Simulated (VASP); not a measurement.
# CuCl (P6_3mc) in VASP: a series of runs

The runs below take CuCl through G0W0 quasiparticle levels, band structure, with LDA, HSE06, HSE03, PBE0.

All numbers are computed with VASP 6.6.1; they aren't measurements. Logs are shortened: lines on timing, memory, paths and dates and some standing lists are left out, and cuts for length are marked.

### Step 1. The structure

Symmetry: P6_3mc, No. 186, hexagonal system. The conventional cell has a = 3.910 Å, b = 3.910 Å, c = 6.420 Å, α = 90.00°, β = 90.00°, γ = 120.00°. Around Cu (site symmetry 3m) lie 4 Cl at 2.38 to 2.47 Å. Around Cl (site symmetry 3m) lie 4 Cu at 2.38 to 2.47 Å.

### Step 2. G0W0 quasiparticle levels, LDA

Contents of POSCAR:

```
CuCl
1.0
    3.9100000000      0.0000000000      0.0000000000
   -1.9550000000      3.3861593288      0.0000000000
    0.0000000000      0.0000000000      6.4200000000
Cu Cl
2 2
Direct
    0.6666666667      0.3333333333      0.5000000000
    0.3333333333      0.6666666667      0.0000000000
    0.6666666667      0.3333333333      0.8850000000
    0.3333333333      0.6666666667      0.3850000000
```

Contents of INCAR.step1:

```
SYSTEM = CuCl
  ALGO = Normal
  EDIFF = 1E-8
  ENCUT = 500
  ISMEAR = 0
  KPAR = 4
  LASPH = .True.
  LCHARG = .False.
  LREAL = .False.
  LWAVE = .True.
  NELM = 60
  PREC = Accurate
  SIGMA = 0.01
```

Contents of INCAR.step2:

```
SYSTEM = CuCl
  ALGO = Exact
  EDIFF = 1E-8
  ENCUT = 500
  ISMEAR = 0
  ISTART = 1
  KPAR = 4
  LASPH = .True.
  LCHARG = .False.
  LOPTICS = .True.
  LREAL = .False.
  LWAVE = .True.
  NBANDS = 372
  NELM = 1
  PREC = Accurate
  SIGMA = 0.01
```

Contents of INCAR.step3:

```
SYSTEM = CuCl
  ALGO = EVGW0
  EDIFF = 1E-8
  ENCUT = 500
  ENCUTGW = 150
  ISMEAR = 0
  ISTART = 1
  KPAR = 4
  LASPH = .True.
  LCHARG = .False.
  LREAL = .False.
  LWAVE = .False.
  NBANDS = 372
  NBANDSGW = 26
  NELMGW = 1
  NOMEGA = 50
  PREC = Accurate
  PRECFOCK = Fast
  SIGMA = 0.01
```

Contents of KPOINTS:

```
k-points
0
Gamma
  4 4 2
  0 0 0
```

Potentials or basis: VASP PAW LDA potentials, release 64 (Cu_GW, Cl_GW).

On the command line:

```sh
cat potpaw_LDA.64/Cu_GW/POTCAR potpaw_LDA.64/Cl_GW/POTCAR > POTCAR
cp INCAR.step1 INCAR
mpirun -np 4 vasp_std > vasp.out
cp INCAR.step2 INCAR
mpirun -np 4 vasp_std > vasp.out
cp INCAR.step3 INCAR
mpirun -np 4 vasp_std > vasp.out
```

OUTCAR:

```text
SYSTEM = CuCl
   EDIFF = 1E-8
   ENCUT = 500
   ENCUTGW = 150
   ISMEAR = 0
   ISTART = 1
   LASPH = .True.
   LREAL = .False.
   NELMGW = 1
   PREC = Accurate
   PRECFOCK = Fast

 ion  position               nearest neighbor table
   1  0.667  0.333  0.500-   4 2.38   4 2.38   4 2.38   3 2.47
   2  0.333  0.667  0.000-   3 2.38   3 2.38   3 2.38   4 2.47
   3  0.667  0.333  0.885-   2 2.38   2 2.38   2 2.38   1 2.47
   4  0.333  0.667  0.385-   1 2.38   1 2.38   1 2.38   2 2.47

  LATTYP: Found a hexagonal cell.
 ALAT       =     3.9100000000
 C/A-ratio  =     1.6419437340

  Lattice vectors:

 A1 = (   3.9100000000,   0.0000000000,   0.0000000000)
 A2 = (  -1.9550000000,   3.3861593288,   0.0000000000)
 A3 = (   0.0000000000,   0.0000000000,   6.4200000000)

Analysis of symmetry for initial positions (statically):
=====================================================================
 Subroutine PRICEL returns:
 Original cell was already a primitive cell.

 Routine SETGRP: Setting up the symmetry group for a
 hexagonal supercell.

 Subroutine GETGRP returns: Found 12 space group operations
 (whereof  6 operations were pure point group operations)
 out of a pool of 24 trial point group operations.

The static configuration has the point symmetry C_3v.
 The point group associated with its full space group is C_6v.

Analysis of symmetry for dynamics (positions and initial velocities):
=====================================================================
 Subroutine PRICEL returns:
 Original cell was already a primitive cell.

 Routine SETGRP: Setting up the symmetry group for a
 hexagonal supercell.

 Subroutine GETGRP returns: Found 12 space group operations
 (whereof  6 operations were pure point group operations)
 out of a pool of 24 trial point group operations.

The dynamic configuration has the point symmetry C_3v.
 The point group associated with its full space group is C_6v.

 Subroutine INISYM returns: Found 12 space group operations
 (whereof  6 operations are pure point group operations),
 and found     1 'primitive' translations

----------------------------------------------------------------------------------------

                                     Primitive cell

  volume of cell :      85.0000

  direct lattice vectors                    reciprocal lattice vectors
     3.910000000  0.000000000  0.000000000     0.255754476  0.147659915  0.000000000
    -1.955000000  3.386159329  0.000000000     0.000000000  0.295319831  0.000000000
     0.000000000  0.000000000  6.420000000     0.000000000  0.000000000  0.155763240

  length of vectors
     3.910000000  3.910000000  6.420000000     0.295319831  0.295319831  0.155763240

  position of ions in fractional coordinates (direct lattice)
     0.666666667  0.333333333  0.500000000
     0.333333333  0.666666667  0.000000000
     0.666666667  0.333333333  0.885000000
     0.333333333  0.666666667  0.385000000

  ion indices of the primitive-cell ions
   primitive index   ion index
                 1           1
                 2           2
                 3           3
                 4           4

----------------------------------------------------------------------------------------

 KPOINTS: k-points

Automatic generation of k-mesh.
 Grid dimensions read from file:
 generate k-points for:    4    4    2

 Generating k-lattice:

  Cartesian coordinates                     Fractional coordinates (reciprocal lattice)
     0.063938619  0.036914979  0.000000000     0.250000000  0.000000000  0.000000000
     0.000000000  0.073829958  0.000000000     0.000000000  0.250000000  0.000000000
     0.000000000  0.000000000  0.077881620     0.000000000  0.000000000  0.500000000

  Length of vectors
     0.073829958  0.073829958  0.077881620

  Shift w.r.t. Gamma in fractional coordinates (k-lattice)
     0.000000000  0.000000000  0.000000000

 Subroutine IBZKPT returns following result:
 ===========================================

 Found      8 irreducible k-points:

 Following reciprocal coordinates:
            Coordinates               Weight
  0.000000  0.000000  0.000000      1.000000
  0.250000  0.000000  0.000000      6.000000
  0.500000  0.000000  0.000000      3.000000
  0.250000  0.250000  0.000000      6.000000
  0.000000  0.000000  0.500000      1.000000
  0.250000  0.000000  0.500000      6.000000
  0.500000  0.000000  0.500000      3.000000
  0.250000  0.250000  0.500000      6.000000
   k-points           NKPTS =      8   k-points in BZ     NKDIM =     32   number of bands    NBANDS=    372
   number of dos      NEDOS =    301   number of ions     NIONS =      4
   total plane-waves  NPLWV =  43200
   dimension x,y,z NGX =    30 NGY =   30 NGZ =   48
   dimension x,y,z NGXF=    60 NGYF=   60 NGZF=   96
   ions per type =               2   2
   NGX,Y,Z   is equivalent  to a cutoff of  12.76, 12.76, 12.43 a.u.
   NGXF,Y,Z  is equivalent  to a cutoff of  25.51, 25.51, 24.86 a.u.
 SYSTEM =  CuCl
   PREC   = accura    normal or accurate (medium, high low for compatibility)
   ISTART =      1    job   : 0-new  1-cont  2-samecut
   ICHARG =      0    charge: 1-file 2-atom 10-const
   ISPIN  =      1    spin polarized calculation?
   LNONCOLLINEAR =      F non collinear calculations
   LSORBIT =      F    spin-orbit coupling
   LASPH  =      T    aspherical Exc in radial PAW
   ENCUT  =  500.0 eV  36.75 Ry    6.06 a.u.   7.13  7.13 11.71*2*pi/ulx,y,z
   NELM   =     60;   NELMIN=  2; NELMDL=  0     # of ELM steps
   EDIFF  = 0.1E-07   stopping-criterion for ELM
   LREAL  =      F    real-space projection
   EDIFFG = 0.1E-06   stopping-criterion for IOM
   NSW    =      0    number of steps for IOM
   IBRION =     -1    ionic relax: 0-MD 1-quasi-New 2-CG
   NFREE  =      0    steps in history (QN), initial steepest desc. (CG)
   ISIF   =      0    stress and relaxation
   ISYM   =      3    0-nonsym 1-usesym 2-fastsym
   POTIM  = 0.5000    time-step for ionic-motion
   TEBEG  =    0.0;   TEEND  =   0.0 temperature during run
   PSTRESS=    0.0 pullay stress
   NELECT =      36.0000    total number of electrons
   NUPDOWN=      -1.0000    fix difference up-down
   EMIN   =  10.00;   EMAX   =-10.00  energy-range for DOS
   EFERMI =   0.00;   METHOD = LEGACY
   ISMEAR =     0;   SIGMA  =   0.01  broadening in eV -4-tet -1-fermi 0-gaus
   EFERMI_NEDOS =   21; number of points for ismear=-14 and -15
   IALGO  =     38    algorithm
   IMIX   =      4    mixing-type and parameters
     AMIX     =   0.40;   BMIX     =  1.00
     AMIX_MAG =   1.60;   BMIX_MAG =  1.00
  volume/ion in A,a.u.               =      21.25       143.40
  Fermi-wavevector in a.u.,A,eV,Ry     =   1.229427  2.323279 20.565067  1.511490
  Thomas-Fermi vector in A             =   2.364314
   LORBIT       =      0    0 simple, 1 ext, 2 COOP (PROOUT), +10 PAW based schemes
   GGA     = CA    functional components
   LHFCALC =     T    Hartree Fock is set to
   PRECFOCK=fast      Normal, Fast or Accurate (Low or Medium for compatibility)
   ENCUT4O =  -1.0   cutoff for four orbital integrals eV
   NKREDX  =     1    reduce k-point grid by
   NKREDY  =     1    reduce k-point grid by
   NKREDZ  =     1    reduce k-point grid by
   AEXX    =    1.0000 exact exchange contribution
   HFSCREEN=    0.0000 screening length (either q_TF or 0.3 A-1)
   HFSCREENC=   0.0000 screening length for correlation (either q_TF or 0.3 A-1)
   ENCUTFOCK=  -1.0 apply spherical cutoff to Coloumb kernel
   IVDW    =     0    specifies the selected vdW correction
   LEPSILON=     F    determine dielectric tensor
   LRPA    =     F    only Hartree local field effects (RPA)
   LRPAFORCE           =     F    calculate RPA forces
   ENCUTGW             = 150.0    cutoff for response function in eV
   ENCUTGWSOFT         = 120.0    soft cutoff for Coulomb kernel in GW response function in eV
   ENCUTLF             =  -1.0    cutoff for local field effects
   NELMGW              =     1    number of iterations in solving QP/BSE equation
   NELMHF              =     1    number of iterations in the inner HF iteration
   NKREDLFX            =     1    NKREDLFY  =   1   NKREDLFZ  =   1
 non-spin polarized calculation
 Gauss-broadening in eV      SIGMA  =   0.01
  energy-cutoff  :      500.00
  volume of cell :       85.00
 maximum number of plane-waves:      2184
 NGX is ok and might be reduce to    30
  NGX = 16; NGY = 16; NGZ = 28
   NGX = 15   NGY = 15   NGZ = 23
 maximum number of plane-waves:       364

 QP shifts <psi_nk| G(iteration)W_0 |psi_nk>: iteration 1
 for sc-GW calculations column KS-energies equals QP-energies in previous step
 and V_xc(KS)=  KS-energies - (<T + V_ion + V_H > + <T+V_H+V_ion>^1  + <V_x>^1)

 k-point   1 :       0.0000    0.0000    0.0000
  band No.  KS-energies  QP-energies   sigma(KS)   V_xc(KS)     V^pw_x(r,r')   Z            occupation Imag(sigma)

      1     -14.4111     -14.9691     -15.7828     -14.8706     -24.0455       0.6117       2.0000       1.2763
      2     -14.0308     -14.5927     -16.1774     -15.2495     -24.3338       0.6055       2.0000       1.1852
      3      -4.0309      -4.8959     -13.7981     -12.5229     -17.1637       0.6783       2.0000       0.2750
      4      -2.5956      -3.3924     -16.2188     -15.0227     -20.4562       0.6662       2.0000       0.2745
      5      -2.5956      -3.3924     -16.2188     -15.0227     -20.4562       0.6662       2.0000       0.2745
      6      -2.5447      -3.3245     -16.4543     -15.2746     -20.9968       0.6610       2.0000       0.2961
[... 18 lines left out ...]
     25       9.5524      10.3426      -9.9340     -10.9866      -5.1233       0.7507       0.0000      -0.2555
     26       9.5524      10.3426      -9.9340     -10.9866      -5.1233       0.7507       0.0000      -0.2555

 k-point   2 :       0.2500    0.0000    0.0000
  band No.  KS-energies  QP-energies   sigma(KS)   V_xc(KS)     V^pw_x(r,r')   Z            occupation Imag(sigma)

      1     -14.2367     -14.7969     -15.9486     -15.0319     -24.1645       0.6111       2.0000       1.2342
      2     -13.9480     -14.5125     -16.2565     -15.3271     -24.3933       0.6073       2.0000       1.1697
      3      -3.7091      -4.5511     -14.1581     -12.9210     -17.4822       0.6806       2.0000       0.2659
      4      -3.3181      -4.1412     -14.8737     -13.6599     -18.5461       0.6780       2.0000       0.2700
      5      -3.1737      -3.9915     -15.2028     -13.9898     -18.9830       0.6742       2.0000       0.2689
      6      -2.6572      -3.4752     -15.9020     -14.6866     -19.8022       0.6731       2.0000       0.2521
[... 18 lines left out ...]
     25       9.8091      10.5311      -9.7447     -10.7059      -4.9678       0.7512       0.0000      -0.2797
     26      10.4302      11.1399     -10.0307     -10.9685      -5.5842       0.7568       0.0000      -0.2807

 k-point   3 :       0.5000    0.0000    0.0000
  band No.  KS-energies  QP-energies   sigma(KS)   V_xc(KS)     V^pw_x(r,r')   Z            occupation Imag(sigma)

      1     -14.0186     -14.5794     -16.1771     -15.2529     -24.3357       0.6068       2.0000       1.1848
      2     -13.8953     -14.4620     -16.3039     -15.3737     -24.4283       0.6092       2.0000       1.1599
      3      -4.0394      -4.8791     -14.0562     -12.8181     -17.4637       0.6782       2.0000       0.2798
      4      -3.7365      -4.5642     -14.5040     -13.2828     -18.0060       0.6778       2.0000       0.2768
      5      -3.0271      -3.8894     -14.8700     -13.6036     -18.2776       0.6809       2.0000       0.2312
      6      -2.6962      -3.5372     -15.6104     -14.3739     -19.1524       0.6802       2.0000       0.2263
[... 114 lines left out ...]
      1     -13.9554     -14.5185     -16.2421     -15.3154     -24.3836       0.6076       2.0000       1.1716
      2     -13.9554     -14.5185     -16.2421     -15.3154     -24.3836       0.6076       2.0000       1.1716
      3      -4.1149      -4.9558     -14.0603     -12.8180     -17.5528       0.6770       2.0000       0.2927
      4      -4.1149      -4.9558     -14.0603     -12.8180     -17.5528       0.6770       2.0000       0.2927
      5      -2.6055      -3.4256     -15.8829     -14.6653     -19.6907       0.6735       2.0000       0.2428
      6      -2.6055      -3.4256     -15.8829     -14.6653     -19.6907       0.6735       2.0000       0.2428
[... 18 lines left out ...]
     25      10.4309      11.1922      -9.9202     -10.9348      -4.9910       0.7505       0.0000      -0.3103
     26      10.4309      11.1922      -9.9202     -10.9348      -4.9910       0.7505       0.0000      -0.3103

 k-point   8 :       0.2500    0.2500    0.5000
  band No.  KS-energies  QP-energies   sigma(KS)   V_xc(KS)     V^pw_x(r,r')   Z            occupation Imag(sigma)

      1     -13.9564     -14.5186     -16.2395     -15.3134     -24.3821       0.6071       2.0000       1.1722
      2     -13.9564     -14.5186     -16.2395     -15.3134     -24.3821       0.6071       2.0000       1.1722
      3      -3.9025      -4.7329     -14.2334     -13.0092     -17.6897       0.6784       2.0000       0.2836
      4      -3.9025      -4.7329     -14.2334     -13.0092     -17.6897       0.6784       2.0000       0.2836
      5      -2.9955      -3.8394     -15.2506     -14.0052     -18.9145       0.6777       2.0000       0.2470
      6      -2.9955      -3.8394     -15.2506     -14.0052     -18.9145       0.6777       2.0000       0.2470
[... 18 lines left out ...]
     25      10.2672      10.9710      -9.5117     -10.4431      -4.7968       0.7556       0.0000      -0.2876
     26      10.2672      10.9710      -9.5117     -10.4431      -4.7968       0.7556       0.0000      -0.2876
```

Run time: 4.8 min. Hardware: 4 MPI ranks of Intel Xeon Platinum 8488C (Sapphire Rapids), shared host; peak memory 1.1 GiB.

Results:

```
Band gap on the k mesh, mean-field level : 0.31 eV, direct
Quasiparticle gap                        : 1.61 eV
Least direct quasiparticle gap           : 1.61 eV
```

Caveat: the k mesh is coarse (spacing up to 0.49 Å⁻¹), so the values aren't converged; screening cutoff and mesh are small and nothing is extrapolated, so the quasiparticle values aren't converged.

### Step 3. Band structure, HSE06

POSCAR is that of step 2.

Contents of INCAR.step1:

```
SYSTEM = CuCl
ALGO = Normal ; EDIFF = 1E-5
ENCUT = 520 ; GGA = PE
ISIF = 2 ; ISMEAR = 0
KPAR = 4 ; LASPH = .True.
LCHARG = .False. ; LMAXMIX = 4
LREAL = .False. ; LWAVE = .True.
NBANDS = 26 ; NELM = 100
PREC = Accurate ; SIGMA = 0.02
```

Contents of INCAR.step2:

```
SYSTEM = CuCl
ALGO = Normal ; EDIFF = 1E-7
ENCUT = 520 ; GGA = PE
HFSCREEN = 0.2 ; ISIF = 2
ISMEAR = 0 ; ISTART = 1
KPAR = 4 ; LASPH = .True.
LCHARG = .False. ; LHFCALC = .True.
LMAXMIX = 4 ; LREAL = .False.
LWAVE = .False. ; NBANDS = 26
NELM = 100 ; PREC = Accurate
PRECFOCK = Fast ; SIGMA = 0.02
```

Contents of KPOINTS:

```
k-points
0
Gamma
  6 6 4
  0 0 0
```

Contents of KPOINTS_OPT:

```
path GMKGALHA,LM,KH
10
line-mode
reciprocal
 0.0000000000  0.0000000000  0.0000000000  G
 0.5000000000  0.0000000000  0.0000000000  M

 0.5000000000  0.0000000000  0.0000000000  M
 0.3333333333  0.3333333333  0.0000000000  K

 0.3333333333  0.3333333333  0.0000000000  K
 0.0000000000  0.0000000000  0.0000000000  G

 0.0000000000  0.0000000000  0.0000000000  G
 0.0000000000  0.0000000000  0.5000000000  A

 0.0000000000  0.0000000000  0.5000000000  A
 0.5000000000  0.0000000000  0.5000000000  L

 0.5000000000  0.0000000000  0.5000000000  L
 0.3333333333  0.3333333333  0.5000000000  H

 0.3333333333  0.3333333333  0.5000000000  H
 0.0000000000  0.0000000000  0.5000000000  A

 0.5000000000  0.0000000000  0.5000000000  L
 0.5000000000  0.0000000000  0.0000000000  M

 0.3333333333  0.3333333333  0.0000000000  K
 0.3333333333  0.3333333333  0.5000000000  H
```

Potentials or basis: VASP PAW PBE potentials, release 64 (Cu, Cl).

On the command line:

```sh
cat potpaw_PBE.64/Cu/POTCAR potpaw_PBE.64/Cl/POTCAR > POTCAR
cp INCAR.step1 INCAR
mpirun -np 4 vasp_std > vasp.out
cp INCAR.step2 INCAR
mpirun -np 4 vasp_std > vasp.out
```

Run time: 45 min. Hardware: 4 MPI ranks of Intel Xeon 6975P-C (Granite Rapids), shared host; peak memory 0.45 GiB.

Results (log left out):

```
Free energy             : -15.1043 eV
Pressure                : -2.0 GPa
Largest force           : 0.067 eV/Å
Band gap on the k mesh  : 2.28 eV, direct
Band gap along the path : 2.28 eV, direct
```

Forces in eV/Å, atoms in the order of the input:
```
Cu   0.000  0.000  0.067
Cu   0.000  0.000  0.067
Cl   0.000  0.000 -0.067
Cl   0.000  0.000 -0.067
```

Stress tensor (GPa, compression positive):
```
-1.70  0.00  0.00
 0.00 -1.70  0.00
 0.00  0.00 -2.45
```

Levels at the corners of the path, in eV from the valence-band top:
```csv
point,band 14,band 15,band 16,band 17,band 18,band 19,band 20,band 21,band 22,band 23
Γ,-0.49,-0.49,-0.24,0.00,0.00,2.28,4.50,8.41,8.65,8.65
M,-1.49,-1.28,-1.23,-0.69,-0.66,5.18,5.78,6.48,7.56,9.23
M,-1.49,-1.28,-1.23,-0.69,-0.66,5.18,5.78,6.48,7.56,9.23
K,-1.27,-1.27,-1.09,-0.97,-0.97,6.40,6.58,6.58,8.19,8.79
K,-1.27,-1.27,-1.09,-0.97,-0.97,6.40,6.58,6.58,8.19,8.79
Γ,-0.49,-0.49,-0.24,0.00,0.00,2.28,4.50,8.41,8.65,8.65
Γ,-0.49,-0.49,-0.24,0.00,0.00,2.28,4.50,8.41,8.65,8.65
A,-0.94,-0.26,-0.26,-0.26,-0.26,3.92,3.92,7.65,7.65,8.91
A,-0.94,-0.26,-0.26,-0.26,-0.26,3.92,3.92,7.65,7.65,8.91
L,-1.52,-0.94,-0.94,-0.94,-0.94,5.12,5.12,7.12,7.12,9.15
L,-1.52,-0.94,-0.94,-0.94,-0.94,5.12,5.12,7.12,7.12,9.15
H,-1.37,-1.27,-1.27,-0.91,-0.91,6.23,6.23,7.46,7.46,7.90
H,-1.37,-1.27,-1.27,-0.91,-0.91,6.23,6.23,7.46,7.46,7.90
A,-0.94,-0.26,-0.26,-0.26,-0.26,3.92,3.92,7.65,7.65,8.91
L,-1.52,-0.94,-0.94,-0.94,-0.94,5.12,5.12,7.12,7.12,9.15
M,-1.49,-1.28,-1.23,-0.69,-0.66,5.18,5.78,6.48,7.56,9.23
K,-1.27,-1.27,-1.09,-0.97,-0.97,6.40,6.58,6.58,8.19,8.79
H,-1.37,-1.27,-1.27,-0.91,-0.91,6.23,6.23,7.46,7.46,7.90
```

Caveat: the PAW data sets were made with another functional, which shifts forces and pressure a little.

[end of part 1 of 2]

Checking the settings:

There is a warning in the output of one of the VASP runs behind these results (CuCl, GW on LDA, 4×4×2 mesh):

```
Automatic setting of frequency mesh for GW failed. Frequency mesh
properly not suitable for determining QP energies. Consider
increasing number of kpoints.
```

The frequency grid, with NOMEGA = 50 and OMEGAMAX left to VASP, is too coarse for a Kohn–Sham gap of 0.31 eV. The warning speaks of k-points, but it appears when OMEGAMAX/NOMEGA is more than about half the Kohn–Sham gap, and a denser frequency grid ends it on the same k mesh.

The run was repeated with these lines in the INCAR, all else as before:

```
NOMEGA = 208
OMEGAMAX = 30
```

The warning no longer appears. A third run, with NOMEGA = 320, tests whether that is enough.

|  | first run | second run | third run |
| --- | --- | --- | --- |
| quasiparticle gap (eV) | 1.61 | 1.36 | 1.30 |

The coarse grid made the gap 0.25 eV wider than the second run's. Refining further moves it by only 0.06 eV, so about 1.30 eV is the value to keep from these settings. The k mesh, the bands and the response cutoff are unchanged, so this says nothing about their convergence.

All runs used VASP 6.6.1, the later ones in a build with local bug fixes that don't change this comparison. The second took 31 min on one core of an Intel Xeon Platinum 8375C, on a shared host.
